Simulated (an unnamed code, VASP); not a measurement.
# TiSeS: VASP beside the unnamed code, part 2 of 2

One calculation is typed for both programs; each brings its own data sets. How far apart do they land? The cell is taken from a series of runs on this material, whose earlier steps may have relaxed, scaled, displaced or heated it; both programs get it as it stands.

VASP 6.6.1 and the unnamed code.

So far: Set-up; VASP: zone-centre phonons, PBEsol.

### Step 3. The unnamed code: zone-centre phonons, PBEsol

Level of this step: the unnamed code beside VASP: Kohn-Sham DFT, plane waves, PBEsol (unnamed code).

The unnamed code runs on its PAW soft_1 files.

The same cell, functional, mesh and smearing now go to the unnamed code, which takes its cutoff from its data sets.

Input file input.yaml:

```yaml
crystal:
  lattice:
    - [3.3417464737, 0.0, 0.0]
    - [-1.6708732369, 2.8940373392, 0.0]
    - [0.0, 0.0, 30.0]
  atoms:
    - { symbol: Ti, position: [0.0, 0.0, 0.3352471061] }
    - { symbol: S, position: [0.3333333333, 0.6666666667, 0.3812102464] }
    - { symbol: Se, position: [0.6666666667, 0.3333333333, 0.2802093142] }
  periodic: [true, true, false]
kpoints:
  mp_grid: { grid: [15, 15, 1] }
hamiltonian:
  xc: pbesol
  pseudopotentials: { kind: paw, paw: { folder: soft_1 }, xc_functional: pbe }
scf:
  occupations: { method: methfessel_paxton, width: 0.2 }
output:
  eigenvalues: true
phonons:
  method: dfpt
```

Launch:

```console
> dft run input.yaml --threads 8 --pin off --max-ram 16384MiB --backend cpu --events-out ev --progress --plain --runs-dir out
```

Numbers of over 12 decimals in the logs are rounded to 6 here.

Log:

```text
Engine: dft, x86_64-unknown-linux-gnu
Pseudopotentials: kind: paw
Pseudopotential: Ti, paw, valence charge 12, recommended cutoff 420 eV (normal), soft_1/Ti.paw
Pseudopotential: S, paw, valence charge 6, recommended cutoff 420 eV (normal), soft_1/S.paw
Pseudopotential: Se, paw, valence charge 16, recommended cutoff 420 eV (normal), soft_1/Se.paw
Functional definition: PBEsol
  exchange = pbesol_x
  correlation = pbesol_c
Crystal: 3 atoms, lattice volume = 290.134 Å³
Basis set: ecut = 420 eV, 5741 PW (Γ), exchange–correlation on 48×48×432 points (8 copies of the dense FFT grid, shifted against one another)
Bands: 21, of which v1, the nominal top of the filled ones, is band 17 counted from 1 (16 counted from 0)
Symmetry: 6 space group operations
k-points: 64 of 225 (irreducible under 2 space group operations, time reversal used)
Non-local potential: Ti, projectors of the file, l = 0: 3, l = 1: 2, l = 2: 3, l = 3: 1
Non-local potential: S, projectors of the file, l = 0: 2, l = 1: 2, l = 2: 1
Non-local potential: Se, projectors of the file, l = 0: 2, l = 1: 2, l = 2: 3, l = 3: 1
PAW form: soft (Blöchl's): semilocal exchange-correlation on the pseudo side does not see the compensation charge
PAW frozen core: Ti, regenerated for the run's functional, and the local potential with it (the file was generated under x = pbe(κ = 0.804, μ = 0.219515), c = pbe(β = 0.066725))
PAW frozen core: S, regenerated for the run's functional, and the local potential with it (the file was generated under x = pbe(κ = 0.804, μ = 0.219515), c = pbe(β = 0.066725))
PAW frozen core: Se, regenerated for the run's functional, and the local potential with it (the file was generated under x = pbe(κ = 0.804, μ = 0.219515), c = pbe(β = 0.066725))
PAW one-centre angular grid: Ti, 590 points (default); XC on 64 Gauss nodes
PAW one-centre angular grid: S, 110 points (default); XC on 64 Gauss nodes
PAW one-centre angular grid: Se, 590 points (default); XC on 64 Gauss nodes
Initial density: superposition of atomic densities (neutral atoms: chi_scale 0, normalization atom)
Initial wavefunctions: pseudopotential atomic-orbital guess
Functional: x = pbesol(κ = 0.804, μ = 0.123457), c = pbesol(β = 0.046)
SCF iter   1: F=—  HF=-8787.390602 eV  |F-HF|=—  |Δ(HF+E_count)|=         —  Δρ=2.43e-2  dr2=2.39e0  ethr=3.10e-3  ⟨swp⟩=15.1  Hψ=11272  notcnv=0
preconditioner: auto → LDOS  [metal: Δε(μ)=0.055 eV  Ē_g=7.673 eV  σ=0.200 eV  W_gap=0.23  n_scr=18 (ndim 8)  ℏωp=8.7 eV  f_vac=0.764  D(μ)=0.72/eV (n_scr^D=6)  β→1.0]
SCF iter   2: F=—  HF=-8787.786978 eV  |F-HF|=—  |Δ(HF+E_count)|=   3.96e-1  S|Δr|=    0.00e0  Δρ=2.56e-2  dr2=4.10e0  ethr=3.10e-3  ⟨swp⟩=4.2  Hψ=3980  notcnv=0
SCF iter   3: F=—  HF=-8786.687206 eV  |F-HF|=—  |Δ(HF+E_count)|=    1.10e0  S|Δr|=    0.00e0  Δρ=4.07e-3  dr2=5.85e-2  ethr=3.10e-3  ⟨swp⟩=4.5  Hψ=3825  notcnv=0
SCF iter   4: F=—  HF=-8786.687101 eV  |F-HF|=—  |Δ(HF+E_count)|=   1.05e-4  S|Δr|=    0.00e0  Δρ=1.92e-3  dr2=3.07e-2  ethr=1.72e-4  ⟨swp⟩=3.3  Hψ=3549  notcnv=0
SCF iter   5: F=—  HF=-8786.683060 eV  |F-HF|=—  |Δ(HF+E_count)|=   4.04e-3  S|Δr|=    0.00e0  Δρ=5.22e-4  dr2=8.73e-4  ethr=9.04e-5  ⟨swp⟩=2.6  Hψ=2033  notcnv=0
SCF iter   6: F=—  HF=-8786.682902 eV  |F-HF|=—  |Δ(HF+E_count)|=   1.58e-4  S|Δr|=    0.00e0  Δρ=2.92e-4  dr2=5.10e-4  ethr=2.57e-6  ⟨swp⟩=3.7  Hψ=2518  notcnv=0
SCF iter   7: F=—  HF=-8786.682871 eV  |F-HF|=—  |Δ(HF+E_count)|=   3.07e-5  S|Δr|=    0.00e0  Δρ=1.22e-4  dr2=8.72e-5  ethr=1.50e-6  ⟨swp⟩=1.9  Hψ=1730  notcnv=0
SCF iter   8: F=—  HF=-8786.682865 eV  |F-HF|=—  |Δ(HF+E_count)|=   5.96e-6  S|Δr|=    0.00e0  Δρ=4.96e-5  dr2=1.32e-5  ethr=2.56e-7  ⟨swp⟩=2.1  Hψ=1961  notcnv=0
SCF iter   9: F=—  HF=-8786.682859 eV  |F-HF|=—  |Δ(HF+E_count)|=   6.95e-6  S|Δr|=    0.00e0  Δρ=1.15e-5  dr2=6.44e-7  ethr=3.88e-8  ⟨swp⟩=2.8  Hψ=2505  notcnv=0
SCF iter  10: F=—  HF=-8786.682854 eV  |F-HF|=—  |Δ(HF+E_count)|=   4.72e-6  S|Δr|=    0.00e0  Δρ=1.93e-6  dr2=2.64e-8  ethr=1.89e-9  ⟨swp⟩=3.1  Hψ=2589  notcnv=0
SCF iter  11: F=—  HF=-8786.682854 eV  |F-HF|=—  |Δ(HF+E_count)|=   2.18e-8  S|Δr|=    0.00e0  Δρ=5.62e-7  dr2=2.80e-9  ethr=7.76e-11  ⟨swp⟩=3.7  Hψ=3083  notcnv=0
SCF iter  12: F=—  HF=-8786.682854 eV  |F-HF|=—  |Δ(HF+E_count)|=   1.21e-9  S|Δr|=    0.00e0  Δρ=2.31e-7  dr2=1.91e-10  ethr=8.25e-12  ⟨swp⟩=3.5  Hψ=2756  notcnv=0
SCF iter  13: F=—  HF=-8786.682854 eV  |F-HF|=—  |Δ(HF+E_count)|=  8.75e-10  S|Δr|=    0.00e0  Δρ=5.37e-8  dr2=1.93e-11  ethr=1.00e-12  ⟨swp⟩=2.9  Hψ=2236  notcnv=0
SCF iter  14: F=-8786.682854 eV  HF=-8786.682854 eV  |F-HF|=4.37e-11  |Δ(HF+E_count)|=  1.24e-10  S|Δr|=    0.00e0  Δρ=1.20e-8  dr2=1.23e-12  ethr=1.00e-12  ⟨swp⟩=13.1  Hψ=9400  notcnv=0
SCF 1 converged in 14 iterations: F = -8786.682854 eV  dr2 = 1.23e-12
  greatest PAW one-centre occupation: 1.000 electrons in one spin orbital (limit 2), on the Se atom at site 2 (counted from 0), in its partial waves of l = 2
DFPT response loops at Γ: preconditioner auto → none (partly filled bands, converged f_vac=0.773); β = 0.50; Broyden in place of MSR1
SCF converged after 14 iterations
Stability not checked: this state was not tested for a lower state beside it, because cold or Methfessel-Paxton smearing, or corrected tetrahedra, fill the levels in a way that the test cannot read (fill_not_monotonic; see scf.lower_state_search)
Free energy (F): -8786.682854 eV
Harris-Foulkes:  -8786.682854 eV  (|F-HF|=4.37e-11)
Internal energy: -8786.684656 eV  (E = F + TS)
E sigma→0 (E₀):  -8786.683304 eV
Entropy (-TS):   0.001802 eV (0.601 meV/atom)
Fermi energy:    -5.390586 eV
Step filling:    the computed levels leave a gap of 0.0000 eV = 0.0 smearing widths at the electron count; against every level under it full and every level over it empty, smearing changes F+E_penalty+E_count by -0.315 meV and its σ→0 estimate by -0.766 meV
--- Per-component energies (eV) ---
  E_band       = -1057.021503
  E_kinetic    = 497.672708
  E_local      = -69228.522157  (includes V_loc(G=0)·N_el)
  E_nonlocal   = -256.964195
  E_hartree    = 34310.464708
  E_xc         = -288.818139
  E_vxc        = -319.141297  (∫ρ·V_xc dr)
  E_paw        = -3695.008642  (= ΣΔE_a)
  E_vpaw       = -370.995575  (= ΣTr[D̂ρ^β])
  E_aug_tail   = -0.000437  (compensation charges beyond the density's cutoff)
  E_ewald      = 29873.281712
  E_core_change = 1.209786  (= ΣΔE_core)
  E_smearing   = 0.001802  (= −TS)
  E_closure    = -0.000000  (closes the sum)
  Σ components = -8786.682854   (vs F -8786.682854, Δ=0.00e0)
--- Band table (eV; the first three rows and the last of 64) ---
  k-point 0: bands = [... 13 lower, -7.8780, -7.2493, -4.8143, -4.8143, -4.6821, -4.6821, -4.4664, -1.5348]
  k-point 1: bands = [... 13 lower, -7.8649, -7.0338, -5.4390, -5.2116, -4.6568, -4.3046, -4.1810, -1.8044]
  k-point 2: bands = [... 13 lower, -7.8357, -6.8153, -6.3678, -5.6297, -4.7430, -3.9521, -3.9354, -2.2585]
  k-point 63: bands = [... 13 lower, -8.5048, -8.4509, -7.8220, -7.2517, -4.4605, -3.9145, -3.3655, -2.5491]
--- Phonons (Γ-DFPT): 6 representative perturbations + reference, on 64 of 225 k-points (Σ response iterations 30) ---
  k mesh reduced under 2 symmetry operations, with k and −k counted as one. Each operation leaves every solved perturbation unchanged. A smaller set is not used because it would not reduce the number of displacements times k-points to solve
  ASR residual: 3.787e-5 → 0.000e0 eV/Å²; symmetrization residual: 2.719e-5 eV/Å²
  ASR residual per site (eV/Å²): 3.79e-5 2.29e-5 1.66e-5
  Γ frequencies (cm⁻¹): 0.00 0.00 0.00 135.16 135.16 240.99 240.99 250.90 388.67
  non-analytic LO–TO correction: not included (Born effective charges unavailable; polar crystals: no LO–TO splitting at Γ)
```

Elapsed: 37 s, on 8 threads of Intel Xeon Platinum 8581C at 2.10GHz (Emerald Rapids), shared host; peak memory 1.9 GiB.

The column dr2 measures how far the density is from self-consistency, as an energy; F and HF (Harris–Foulkes) agree once it is small.

### Step 4. Differences

Known differences besides the potentials themselves: the unnamed code cuts the interaction across the vacuum, VASP repeats the sheet with a dipole correction (LDIPOL); the data sets hold 34 valence electrons in the unnamed code (on its PAW soft_1 files) and 24 in VASP; the cutoff is 420 eV in the unnamed code and 500 eV in VASP; the unnamed code makes its cores anew for this functional, VASP keeps those of its PBE data sets. Total energies have different zeros and are not compared.

Compared:

| quantity | unnamed code | VASP | difference |
| --- | --- | --- | --- |
| frequency 1 of the sorted lists (cm⁻¹) | 0.0 | -171.5 | +171.5 |

That frequency is where the two lists differ most. Here are all the zone-centre modes by rising frequency (cm⁻¹; imaginary ones negative). Three are rigid translations and should lie at zero:

| program | modes |
| --- | --- |
| unnamed code | 0.0, 0.0, 0.0, 135.2, 135.2, 241.0, 241.0, 250.9, 388.7 |
| VASP | -171.5, -0.3, -0.3, 136.6, 136.6, 241.5, 241.5, 259.9, 485.1 |

Not compared: the zone-centre modes one by one (VASP has an acoustic mode far from zero). Where the cell holds vacuum, a pressure given here is an average over it and none of the material.

### Step 5. Outcome

```yaml
difference_in_frequency_1_of_the_sorted_lists_zone_centre_phonons_pbesol: 171 cm⁻¹
```

The difference in frequency 1 of the sorted lists is 171 cm⁻¹ (zone-centre phonons, PBEsol). The data sets hold unlike numbers of valence electrons (34 in the unnamed code and 24 in VASP), so part of the differences may come from the potentials. What causes the difference of the zone-centre phonons, PBEsol pair stays open here. VASP runs on this material, other cells and data sets included, that failed, so that no pair exists: zone-centre phonons, PBEsol (timeout). How closely two codes agree says nothing of how well the functional describes the real material.

### Going back: the dipole correction in a response run

The run discussed here is shown in an earlier part, not in this one.

The input of VASP's phonon run of TiSeS at PBEsol with 96.71 Å³ of cell an atom combines linear response (IBRION = 8) with the dipole correction (LDIPOL). VASP doesn't warn of that, but in this version the combination can spoil the modes that move atoms along the normal. The modes show it: a free slab can be moved in any direction at no cost, so three of them must be zero, yet only two lie within 10 cm⁻¹ of zero.

The rerun leaves the dipole correction out. Changes to INCAR:

```diff
-LDIPOL = .TRUE.
-IDIPOL = 3
-DIPOL = 0.5 0.5 0.332
-LVHAR = .TRUE.
```

VASP rounds the bands to 24 for these ranks. The runs of the test:

| run | LDIPOL |
| --- | --- |
| first run | on |
| rerun | off |
| finite displacements | on |

The modes in cm⁻¹, with imaginary ones negative and each column sorted, so that a row need not be the same vibration throughout:

| no. | first run | rerun | finite displacements | unnamed code, unchanged |
| --- | --- | --- | --- | --- |
| 1 | -171.5 | -0.3 | -0.3 | 0.0 |
| 2 | -0.3 | -0.3 | -0.3 | 0.0 |
| 3 | -0.3 | -0.1 | -0.1 | 0.0 |
| 4 | 136.6 | 136.5 | 136.4 | 135.2 |
| 5 | 136.6 | 136.5 | 136.4 | 135.2 |
| 6 | 241.5 | 241.5 | 241.5 | 241.0 |
| 7 | 241.5 | 241.5 | 241.5 | 241.0 |
| 8 | 259.9 | 251.3 | 251.2 | 250.9 |
| 9 | 485.1 | 389.1 | 389.3 | 388.7 |

Finite displacements (IBRION = 6) are an independent check, and do work with the dipole correction. Row by row, the rerun and that check differ by at most 0.2 cm⁻¹. The first run was on 2 MPI ranks of AMD EPYC 7R43 (Zen 3), shared host. The new runs used another build of VASP 6.6.1, on 16 MPI ranks of AMD EPYC (Zen 4) in a virtual machine, shared host.

Row by row, the first run and the rerun differ most at no. 1 (-171.5 against -0.3 cm⁻¹), no. 8 (259.9 against 251.3 cm⁻¹) and no. 9 (485.1 against 389.1 cm⁻¹). Row by row, the rerun and the unnamed code differ by at most 1.4 cm⁻¹. The new values replace the first ones. The other numbers above are still those of the first settings.

[Lines on the potential files, build, host, timing and source positions are cut from VASP's logs without a mark.]

[Logs are printed without paths, hosts, clocks, repeated set-up lines and the standing remarks that a program may print on its own settings, such as how far it seeks lower states.]

[Hosts, paths, dates, database ids (printed as entryN), source tags and the programs' standing remarks are cut or masked in the printed files.]

[VASP runs that did not converge can be left out without a line of their own.]
